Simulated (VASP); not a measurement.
Set up this calculation in VASP 6.6.1, as the native input.

```yaml
Task: single point
Functional: PBE
Potentials_or_basis: VASP PAW PBE potentials, release 64 (Gd, S)
Cutoff: 600 eV
k_mesh: 4 × 4 × 4
Occupations: gaussian, width 0.1 eV
Spin: collinear spin, ferromagnetic start
Starting_moments: "[7.0, 7.0, 7.0, 0.0] μB"
Dipole_correction: no
Further_INCAR_settings: ALGO = Normal; EDIFF = 1e-06; NBANDS = 42
```

The structure of Gd3S lies in POSCAR:

```
Gd3S
1.0
    4.6398963300      0.0000000000      0.0000000000
    0.0000000000      4.6398963300      0.0000000000
    0.0000000000      0.0000000000      4.6398963300
Gd S
3 1
Direct
    0.0000000000      0.5000000000      0.5000000000
    0.5000000000      0.0000000000      0.5000000000
    0.5000000000      0.5000000000      0.0000000000
    0.0000000000      0.0000000000      0.0000000000
```

The cell was generated, and may not be a known phase.

The input as run:

INCAR

```
SYSTEM = Gd3S
PREC     = Accurate       ! precision mode
ENCUT    = 600            ! plane-wave cutoff, eV
EDIFF    = 1E-6           ! SCF threshold, eV
ISMEAR   = 0              ! smearing method
SIGMA    = 0.1            ! smearing width, eV
LREAL    = .FALSE.        ! projectors in reciprocal space
LASPH    = .TRUE.         ! aspherical terms in the spheres
NELM     = 200            ! most SCF steps
ALGO     = Normal         ! electronic algorithm
ISIF     = 2              ! what is computed and relaxed
LWAVE    = .FALSE.        ! write WAVECAR
LCHARG   = .FALSE.        ! write CHGCAR
ISPIN    = 2              ! spin polarisation
MAGMOM   = 7 7 7 0        ! initial moments
LORBIT   = 11             ! projections on sites
LMAXMIX  = 6              ! l up to which the mixer works
GGA      = PE             ! functional
NBANDS   = 42             ! bands
GGA_COMPAT= .FALSE.
```

KPOINTS

```
regular mesh
0
G
  4 4 4
  0 0 0
```

Potentials or basis: VASP PAW PBE potentials, release 64 (Gd, S).

Run with:

```bash
$ cat potpaw_PBE.64/Gd/POTCAR potpaw_PBE.64/S/POTCAR > POTCAR
$ mpirun -np 1 vasp_std > vasp.out
```

It gave:

The pressure is 0.5 GPa and the net moment is 22.08 μB per cell. The site moments are Gd +6.90; S -0.04 μB and the valence electrons inside the program's atomic spheres are Gd 15.34; S 3.59.

Caveat: the highest band isn't always empty, so the run may have too few bands.

Run time: 9.2 min on 1 thread of Intel Xeon 8481C, on a shared host, peak memory 0.34 GiB.

A closer look at the VASP input:

There is a warning in the output of the VASP run above:

```
Your highest band is occupied at some k-points! Unless you are
performing a calculation for an insulator or semiconductor, without
unoccupied bands, you have included TOO FEW BANDS!! Please increase
the parameter NBANDS in file INCAR to ensure that the highest band
is unoccupied at all k-points. It is always recommended to include
a few unoccupied bands to accelerate the convergence of
molecular-dynamics runs (even for insulators or semiconductors),
since the presence of unoccupied bands improves wavefunction
prediction and helps to suppress 'band-crossings'.
```

With 42 bands the highest one wasn't always empty. A run without an empty band can't tell whether further states should be occupied, and if they should, its results are off.

So the calculation was run again with this line in the INCAR, and nothing else changed:

```
NBANDS = 59
```

The warning no longer appears.

|  | first run | second run |
| --- | --- | --- |
| energy per atom, σ → 0 (eV) | -10.1013 | -10.1456 |
| pressure (GPa) | 0.51 | 1.52 |
| size of the cell's net moment (μB) | 22.08 | 23.13 |

With the change the energy per atom falls by 0.0443 eV and the net moment rises by 1.05 μB. As far as this setting goes, the second run's values are the better ones. The other settings and the input cell are as before, and weren't tested.

Both runs used VASP 6.6.1, the later one in a build with local bug fixes that don't change this comparison. The second took 5.5 min on one core of an Intel Xeon 6975P-C, on a shared host.
